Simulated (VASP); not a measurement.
# Bi2Te2Se: excitons from the Bethe-Salpeter equation, part 2 of 3

What does the electron-hole attraction do to the spectrum of Bi2Te2Se? The cell has space group R-3m, a computed entry that need not be the common form of this compound. The start is a computed cell from the Materials Project.

VASP 6.6.1, plane waves and PAW; the level of theory is named at each step.

So far. Step 2 (Ground state): The cell has a gap of 0.357 eV on this mesh and a pressure of -3.1 GPa, which holds the misfit of the given cell and coordinates with this functional, and any error of cutoff, mesh and data sets. Spin-orbit coupling is left out, which can shift or reorder these edges. Forces of up to 0.16 eV/Å remain in these settings. Step 3 (Empty bands): WAVECAR now holds 392 bands for 52 electrons. Its independent-particle dielectric tensor has xx, yy, zz = 33.8, 33.8, 36.6 on this mesh.

## 4. G0W0

This step: G0W0 on LDA; plane waves and PAW (Bi_d_GW, Te_GW, Se_GW) (VASP 6.6.1).

G0W0 keeps orbitals and screening fixed and shifts each of the lowest NBANDSGW levels once. LWAVE keeps the quasiparticle levels in WAVECAR, and the W files hold the screened interaction for the next step.

Contents of INCAR:

```
SYSTEM = Bi2Te2Se
PREC = Accurate
ENCUT = 300
ISMEAR = 0
SIGMA = 0.01
LREAL = .FALSE.
GGA = CA
NBANDS = 392
ALGO = EVGW0
NELMGW = 1
ENCUTGW = 100
NOMEGA = 48
PRECFOCK = Fast
NBANDSGW = 40
LWAVE = .TRUE.
LCHARG = .FALSE.
```

Contents of POSCAR:

```
Bi2Te2Se
1.0
    2.1609687617      1.2476358963     10.5855712543
   -2.1609687617      1.2476358963     10.5855712543
    0.0000000000     -2.4952717926     10.5855712543
Bi Te Se
2 2 1
Direct
    0.6082787600      0.6082787600      0.6082787600
    0.3917212400      0.3917212400      0.3917212400
    0.2195951300      0.2195951300      0.2195951300
    0.7804048700      0.7804048700      0.7804048700
    0.0000000000      0.0000000000      0.0000000000
```

Contents of KPOINTS:

```
Automatic mesh
0
Gamma
4 4 4
0 0 0
```

The projector-augmented-wave data sets are Bi_d_GW, Te_GW and Se_GW (LDA family, release 64).

Started as:

```
> mpirun -np 8 vasp_std
```

The program printed:

```text
[banner, memory and clock lines left out]
running    8 mpi-ranks, on    1 nodes
 distrk:  each k-point on    8 cores,    1 groups
 distr:  one band on    1 cores,    8 groups

 POSCAR found type information on POSCAR BiTeSe
 POSCAR found :  3 types and       5 ions
 [... a notice as in an earlier step ...]

|                                                                             |
|           W    W    AA    RRRRR   N    N  II  N    N   GGGG   !!!           |
|           W    W   A  A   R    R  NN   N  II  NN   N  G    G  !!!           |
|           W    W  A    A  R    R  N N  N  II  N N  N  G       !!!           |
|           W WW W  AAAAAA  RRRRR   N  N N  II  N  N N  G  GGG   !            |
|           WW  WW  A    A  R   R   N   NN  II  N   NN  G    G                |
|           W    W  A    A  R    R  N    N  II  N    N   GGGG   !!!           |
|                                                                             |
|     The default for ENCUTGWSOFT is different in this version of VASP.       |
|     please manually set ENCUTGWSOFT =100 in the INCAR file.                 |
|                                                                             |

 LDA part: xc-table for (Slater(with rela. corr.)+CA(PZ))
 , standard interpolation
 found WAVECAR, reading the header
 POSCAR, INCAR and KPOINTS ok, starting setup
 FFT: planning ... GRIDC
 FFT: planning ... GRID_SOFT
 FFT: planning ... GRID
 reading WAVECAR
 the WAVECAR file was read successfully
 initial charge from wavefunction
 available memory per node:     67.63 GB, setting MAXMEM to     69252

 The Fermi energy was updated, please check that it is located mid-gap
 values below the HOMO (VB) or above the LUMO (CB) will cause erroneous energies
 E-fermi :   3.4312

 calculate exact exchange contribution
 the WAVEDER file was read successfully
|                                                                             |
|           W    W    AA    RRRRR   N    N  II  N    N   GGGG   !!!           |
|           W    W   A  A   R    R  NN   N  II  NN   N  G    G  !!!           |
|           W    W  A    A  R    R  N N  N  II  N N  N  G       !!!           |
|           W WW W  AAAAAA  RRRRR   N  N N  II  N  N N  G  GGG   !            |
|           WW  WW  A    A  R   R   N   NN  II  N   NN  G    G                |
|           W    W  A    A  R    R  N    N  II  N    N   GGGG   !!!           |
|                                                                             |
|     Automatic setting of frequency mesh for GW failed. Frequency mesh       |
|     properly not suitable for determining QP energies. Consider             |
|     increasing number of kpoints.                                           |
|                                                                             |

energies w=
    0.000    0.000    2.150    0.000    4.293    0.000    6.420    0.000
    8.525    0.000   10.603    0.000   12.650    0.000   14.662    0.000
   16.639    0.000   18.582    0.000   20.491    0.000   22.368    0.000
[... 6 lines left out ...]
   81.682    0.000   86.804    0.000   92.652    0.000   99.413    0.000
  107.340    0.000  116.786    0.000  128.254    0.000  142.486    0.000
  160.629    0.000  184.550    0.000  217.501    0.000  265.700    0.000
 responsefunction array rank=     408
 LDA part: xc-table for (Slater(with rela. corr.)+CA(PZ))
 , standard interpolation

 min. memory requirement per mpi rank    551.5 MB, per node   4411.9 MB

 allocating   6 responsefunctions rank=   408
 shmem allocating  48 responsefunctions rank=   408
 response function shared by NCSHMEM nodes    1
 Doing            6  frequencies on each core in blocks of           48
NQ=   1    0.0000    0.0000    0.0000,
|.........|.........|.........|.........|.........|.........|.........|.........
 performed       1625000 updates of chi_q(r,r)
[... 46 lines left out ...]
|.........|.........|.........|.........|.........|.........|.........|.........
 performed      32326000 updates of chi_q(r,r)
 total number of BLAS operations      39404.35 Gflops
 resolving degeneracies of screened two electron integrals

 calculate QP shifts <psi_nk| G(iteration)W_0 |psi_nk>: iteration 1
 writing wavefunctions
 entering main loop
```

Wall time 60 min (8 MPI ranks of Intel Xeon Platinum 8488C (Sapphire Rapids), shared host); peak memory 4.5 GiB; 7.3 h of CPU time.

From OUTCAR (step 4):

```text
The static configuration has the point symmetry D_3d.

 Found     13 irreducible k-points:

   k-points           NKPTS =     13   k-points in BZ     NKDIM =     64   number of bands    NBANDS=    392

   NELECT =      52.0000    total number of electrons

 E-fermi :   3.4312

 QP shifts <psi_nk| G(iteration)W_0 |psi_nk>: iteration 1
 for sc-GW calculations column KS-energies equals QP-energies in previous step
 and V_xc(KS)=  KS-energies - (<T + V_ion + V_H > + <T+V_H+V_ion>^1  + <V_x>^1)
 k-point   1 :       0.0000    0.0000    0.0000
  band No.  KS-energies  QP-energies   sigma(KS)   V_xc(KS)     V^pw_x(r,r')   Z            occupation Imag(sigma)
    ...
     23       2.2347       1.7082     -11.7361     -11.0970     -12.5670       0.8238       2.0000       0.4965
     24       2.6493       2.1457     -11.8200     -11.2050     -12.5818       0.8189       2.0000       0.4614
     25       2.6493       2.1457     -11.8200     -11.2050     -12.5818       0.8189       2.0000       0.4614
     26       3.2529       3.0044     -11.5386     -11.2364     -11.5365       0.8222       2.0000       0.2778
     27       3.6095       4.3107      -9.5946     -10.4354      -7.2935       0.8341       0.0000      -0.3646
     28       4.5969       5.3327      -9.9665     -10.8528      -7.4723       0.8301       0.0000      -0.4513
     29       4.5969       5.3327      -9.9665     -10.8528      -7.4723       0.8301       0.0000      -0.4513
     30       5.3852       6.2997      -9.7542     -10.8529      -6.7889       0.8323       0.0000      -0.5847
    ...

 k-point   2 :       0.2500   -0.0000    0.0000
  band No.  KS-energies  QP-energies   sigma(KS)   V_xc(KS)     V^pw_x(r,r')   Z            occupation Imag(sigma)
    ...
     23       1.7690       1.2897     -11.2772     -10.6969     -11.9991       0.8259       2.0000       0.4968
     24       2.3461       1.8840     -11.7197     -11.1557     -12.4443       0.8193       2.0000       0.4657
     25       2.5244       1.9957     -11.9767     -11.3293     -12.8829       0.8167       2.0000       0.5011
     26       2.8779       2.4857     -11.8863     -11.4080     -12.4203       0.8200       2.0000       0.4207
     27       4.3597       5.0868      -9.5774     -10.4511      -7.0777       0.8322       0.0000      -0.4406
     28       5.3102       6.1428     -10.0771     -11.0784      -7.3943       0.8315       0.0000      -0.5199
     29       5.4744       6.3534      -9.8806     -10.9354      -7.0912       0.8333       0.0000      -0.5416
     30       5.9452       6.8937     -10.0920     -11.2332      -7.1015       0.8311       0.0000      -0.6117
    ...

 k-point   3 :       0.5000   -0.0000    0.0000
  band No.  KS-energies  QP-energies   sigma(KS)   V_xc(KS)     V^pw_x(r,r')   Z            occupation Imag(sigma)
    ...
     23       1.0846       0.3952     -11.5400     -10.7047     -12.7129       0.8254       2.0000       0.6347
     24       1.6440       1.0294     -11.2736     -10.5268     -12.3000       0.8228       2.0000       0.5821
     25       2.4417       1.8994     -11.9541     -11.2902     -12.8717       0.8169       2.0000       0.5049
     26       2.7233       2.3232     -11.6752     -11.1872     -12.1337       0.8199       2.0000       0.4002
     27       4.2708       5.0068      -9.4104     -10.2933      -6.9154       0.8336       0.0000      -0.4361
     28       5.2090       6.0031      -9.8152     -10.7695      -7.1943       0.8321       0.0000      -0.5002
     29       6.0779       7.0134      -9.8982     -11.0209      -6.9582       0.8333       0.0000      -0.6110
     30       6.3119       7.2267      -9.2944     -10.3909      -6.1586       0.8343       0.0000      -0.6527
    ...

[... 7 parts as in an earlier step ...]

[... 5 further parts left out ...]
```

This step gave:

* quasiparticle gap on the mesh: 1.306 eV
* smallest direct quasiparticle gap on the mesh: 1.306 eV
* gap of the starting orbitals on the mesh: 0.3566 eV

GW takes the gap from 0.357 to 1.306 eV. Spin-orbit coupling is left out. The value holds for 392 bands, ENCUTGW = 100 eV and this mesh, and isn't shown to be converged in them. VASP warns that the automatic setting of its frequency mesh failed and advises more k points, so the value is in doubt.

## 5. BSE, Tamm-Dancoff

This step: BSE on G0W0 on LDA; plane waves and PAW (Bi_d_GW, Te_GW, Se_GW) (VASP 6.6.1).

The Bethe-Salpeter equation adds the screened attraction of electron and hole to the quasiparticle pairs; ANTIRES = 0 leaves out the coupling to antiresonant pairs.

Contents of INCAR:

```
SYSTEM = Bi2Te2Se
PREC = Accurate
ENCUT = 300
ISMEAR = 0
SIGMA = 0.01
LREAL = .FALSE.
GGA = CA
NBANDS = 392
ALGO = BSE
NBANDSO = 4
NBANDSV = 4
OMEGAMAX = 25
NEDOS = 1000
CSHIFT = 0.1
PRECFOCK = Fast
LWAVE = .FALSE.
LCHARG = .FALSE.
ENCUTGW = 100
ANTIRES = 0
```

POSCAR is that of step 4.

KPOINTS is that of step 4.

Started as:

```
> mpirun -np 8 vasp_std
```

The program printed:

```text
[banner, memory and clock lines left out]
running    8 mpi-ranks, on    1 nodes
 distrk:  each k-point on    8 cores,    1 groups
 distr:  one band on    1 cores,    8 groups

 POSCAR found type information on POSCAR BiTeSe
 POSCAR found :  3 types and       5 ions
|                                                                             |
|           W    W    AA    RRRRR   N    N  II  N    N   GGGG   !!!           |
|           W    W   A  A   R    R  NN   N  II  NN   N  G    G  !!!           |
|           W    W  A    A  R    R  N N  N  II  N N  N  G       !!!           |
|           W WW W  AAAAAA  RRRRR   N  N N  II  N  N N  G  GGG   !            |
|           WW  WW  A    A  R   R   N   NN  II  N   NN  G    G                |
|           W    W  A    A  R    R  N    N  II  N    N   GGGG   !!!           |
|                                                                             |
|     For optimal performance we recommend to set                             |
|       NCORE = 2 up to number-of-cores-per-socket                            |
|     NCORE specifies how many cores store one orbital (NPAR=cpu/NCORE).      |
|     This setting can greatly improve the performance of VASP for DFT.       |
|     The default, NCORE=1 might be grossly inefficient on modern             |
|     multi-core architectures or massively parallel machines. Do your [...]  |
|     Unfortunately you need to use the default for GW and RPA                |
|     calculations (for HF NCORE is supported but not extensively tested      |
|     yet).                                                                   |
|                                                                             |

|                                                                             |
|           W    W    AA    RRRRR   N    N  II  N    N   GGGG   !!!           |
|           W    W   A  A   R    R  NN   N  II  NN   N  G    G  !!!           |
|           W    W  A    A  R    R  N N  N  II  N N  N  G       !!!           |
|           W WW W  AAAAAA  RRRRR   N  N N  II  N  N N  G  GGG   !            |
|           WW  WW  A    A  R   R   N   NN  II  N   NN  G    G                |
|           W    W  A    A  R    R  N    N  II  N    N   GGGG   !!!           |
|                                                                             |
|     The default for ENCUTGWSOFT is different in this version of VASP.       |
|     please manually set ENCUTGWSOFT =100 in the INCAR file.                 |
|                                                                             |

 LDA part: xc-table for (Slater(with rela. corr.)+CA(PZ))
 , standard interpolation
 found WAVECAR, reading the header
 POSCAR, INCAR and KPOINTS ok, starting setup
 FFT: planning ... GRIDC
 FFT: planning ... GRID_SOFT
 FFT: planning ... GRID
 reading WAVECAR
 the WAVECAR file was read successfully
 initial charge from wavefunction
 available memory per node:     63.71 GB, setting MAXMEM to     65243

 The Fermi energy was updated, please check that it is located mid-gap
 values below the HOMO (VB) or above the LUMO (CB) will cause erroneous energies
 E-fermi :   3.6575

 the WAVEDER file was read successfully
 responsefunction array rank=     408

 min. memory requirement per mpi rank    306.5 MB, per node   2452.3 MB

 Doing            0  frequencies on each core in blocks of            0
 Found all WFULLXXXX.tmp files
 reading now WFULL0001.tmp
 reading now WFULL0002.tmp
 reading now WFULL0003.tmp
 reading now WFULL0004.tmp
 reading now WFULL0005.tmp
 reading now WFULL0006.tmp
 reading now WFULL0007.tmp
 reading now WFULL0008.tmp
 reading now WFULL0009.tmp
 reading now WFULL0010.tmp
 reading now WFULL0011.tmp
 reading now WFULL0012.tmp
 reading now WFULL0013.tmp
 parallelization over k-points
 Using distributed matrix
 Using distributed eigensolver
 allocating two-electron 4 orbital integral table    4    4    4    4
 BSE setting up matrix
 available memory per node:     63.44 GB, setting MAXMEM to     64957
 Calculate matrix elements of the BSE Hamiltonian:
 Workload is divided into blocks of two-electron 4 orbital integrals computed in
  parallel.
 Each block/integral has dimensions  of (   4,   4,   4,   4) orbitals
 Total number of blocks/integrals:                 2080
 Number of spins:                                     1
 Number of kpoints:                                  64
 Spin channel:                                        1
  Number of blocks of unoccupied bands:               1
  Number of blocks of occupied bands:                 1
 Number of rows/columns of blocks:                   64

                                                        Time (sec)
               Integrals                 Ranks       Real         CPU
  [         1 -        512/      2080]     8         6.77        0.00
  [       513 -       1024/      2080]     8        13.52        0.00
  [      1025 -       1536/      2080]     8        20.22        0.00
  [      1537 -       2048/      2080]     8        26.53        0.00
  [      2049 -       2080/      2080]     8        27.35        0.00

 BSE redistributing all elements
 BSE diagonalizing matrix PDSYEVX_ZHEEVX_DESC
 BSE calculating oscillator strength
```

Wall time 35 s (8 MPI ranks); peak memory 4.1 GiB; 4.5 min of CPU time.

Parts of OUTCAR (step 5):

```text
   NELECT =      52.0000    total number of electrons

 E-fermi :   3.6575

[... 8 parts as in an earlier step ...]

[... 2 further parts left out ...]
```

This step gave:

```yaml
lowest_excitation: 1.201 eV
```

The imaginary dielectric function has structure finer than the step of the table below, so its rows give means over 1 eV, whole bins alone (the curve runs from 0 to 25 eV). Peaks (eV: height): xx 2.0: 64.7, 2.6: 71.6, 2.9: 55.8; zz 1.2: 17.9, 3.6: 17.0, 8.3: 96.4.

From 4 filled and 4 empty bands alone, without any pair above OMEGAMAX = 25 eV, so strength is missing wherever others contribute; lines are broadened by CSHIFT, which also makes the tail under the first line. Table of imaginary dielectric function by photon energy; means over each step:

```
photon energy (eV)       xx       zz
                 1     1.38     5.24
                 2     27.7     5.58
                 3     41.3     9.26
                 4     10.1     13.1
                 5     2.35     7.27
                 6    0.977     4.01
                 7    0.345     2.32
                 8    0.106     25.4
                 9   0.0583     4.39
                10   0.0393    0.420
                11   0.0282    0.166
                12   0.0210   0.0904
                13   0.0161   0.0571
                14   0.0126   0.0393
                15   0.0101   0.0286
                16  0.00824   0.0217
                17  0.00680   0.0169
                18  0.00568   0.0136
                19  0.00481   0.0111
                20  0.00409  0.00916
```

Some of the lowest 40 states alone, with states under 2.5 meV apart joined, scaled to the strongest line shown. Lines of the exciton spectrum (strongest = 100):

```
position (eV)  lines merged  oscillator strength
        1.201             1                   17
        1.606             1                  0.0
        1.657             1                  0.6
        1.969             2                  100
        2.003             2                   18
        2.012             3                  0.0
        2.030             1                   10
        2.190             2                   14
        2.194             1                  0.0
        2.306             1                  3.4
        2.309             1                  3.2
        2.328             1                  0.0
        2.335             1                  0.0
        2.404             1                  0.0
        2.503             2                   23
        2.511             2                  0.0
        2.514             2                  7.1
        2.519             2                  0.0
        2.559             2                  0.0
        2.575             2                  0.0
        2.578             4                  0.7
```

The lowest excitation lies at 1.201 eV, -105 meV against the direct gap of these orbitals, a distance that this coarse mesh makes far too large. Peak heights aren't converged with the mesh, least of all at the onset.

## Going back to the frequency grid

One thing was left open. The log of the run of step 4 says:

```text
|     Automatic setting of frequency mesh for GW failed. Frequency mesh       |
|     properly not suitable for determining QP energies. Consider             |
|     increasing number of kpoints.                                           |
```

The input set NOMEGA = 48 and nothing else about the grid, which reaches 266 eV with a spacing of 2.08 eV near 10 eV. Its first step, 2.15 eV, is too large beside a starting gap of 0.36 eV. The warning suggests more k points, but the grid itself can be refined on the same mesh. A coarse grid also brings a wide broadening, because the default CSHIFT goes as OMEGAMAX/NOMEGA, and that shifts the quasiparticle levels.

The cure is more frequencies, with the end of the grid's dense part (OMEGAMAX) set by hand. CSHIFT is fixed as well, or the broadening would change with every grid. After a fresh ground state and empty bands, the GW step runs with these changes:

```diff
-NOMEGA = 48
+NOMEGA = 384
+MAXMEM = 1400
+OMEGAMAX = 30
+CSHIFT = 0.2
```

MAXMEM only caps each rank's memory. Started by `mpirun -np 28 vasp_std`, it gives these band edges in OUTCAR:

```text
 k-point   1 :       0.0000    0.0000    0.0000
  band No.  KS-energies  QP-energies   sigma(KS)   V_xc(KS)     V^pw_x(r,r')   Z            occupation Imag(sigma)
    ...
     26       3.2529       3.2177     -11.2838     -11.2364     -11.5365       0.7429       2.0000       0.0222
     27       3.6095       3.9431      -9.9973     -10.4354      -7.2935       0.7617       0.0000      -0.0304
```

One finer run alone wouldn't show convergence, so it is part of a series:

| run | NOMEGA | OMEGAMAX (eV) | CSHIFT (eV) | spacing near 10 eV (eV) | grid warning | gap (eV) | wall time |
| --- | --- | --- | --- | --- | --- | --- | --- |
| first run | 48 | default | default | 2.08 | yes | 1.306 | 60 min |
| the same again | 48 | default | default | 2.08 | yes | 1.306 | 13 min |
| test | 192 | 30 | 0.4 | 0.13 | no | 0.739 | 12 min |
| test | 192 | 30 | 0.2 | 0.13 | no | 0.726 | 13 min |
| rerun | 384 | 30 | 0.2 | 0.13 | no | 0.725 | 15 min |

Doubling the grid from 192 to 384 points moves the gap by 1 meV, and the warning is gone. By the logs the larger grid is no finer near 10 eV, so it doesn't test the spacing there. Halving the broadening from 0.4 to 0.2 eV moves it by 13 meV. Apart from that spacing, that leaves about 0.02 eV of doubt from the frequency integration. The first run was on 8 MPI ranks of Intel Xeon Platinum 8488C (Sapphire Rapids), shared host. The new runs used another build of VASP 6.6.1, on 28 MPI ranks of AMD EPYC (Zen 5) in a virtual machine, shared host.

The Bethe-Salpeter steps read the quasiparticle levels and the screening, so they were run again on the new ones:

| step | lowest excitation, first (eV) | rerun (eV) | below the direct gap, first (eV) | below it, rerun (eV) | wall time |
| --- | --- | --- | --- | --- | --- |
| BSE, Tamm-Dancoff | 1.201 | 0.707 | 0.105 | 0.019 | 35 s → 12 s |

The quasiparticle gap on this mesh is 0.73 eV, not 1.31 eV: the first grid put it 0.58 eV (80 %) too high. The GW correction to the starting gap is +0.37 eV in place of +0.95 eV. Anything else that rests on VASP's first quasiparticle levels still carries the first grid's error. The reruns keep the bands, response cutoff and k mesh of the first, so they say nothing about convergence in those.

[end of part 2 of 3]

[Lines on the potential files, build, host, timing and source positions are cut from VASP's logs without a mark.]

[Logs are printed without paths, hosts, clocks, repeated set-up lines and the standing remarks that a program may print on its own settings, such as how far it seeks lower states.]

[Hosts, paths, dates, database ids (printed as entryN), source tags and the programs' standing remarks are cut or masked in the printed files.]

[Pressures printed for these runs are not shown converged in the cutoff: they can be off by several GPa and have the wrong sign.]

[In band tables of VASP the shares of atoms and orbitals are scaled to a sum of 1 inside the atoms' spheres.]
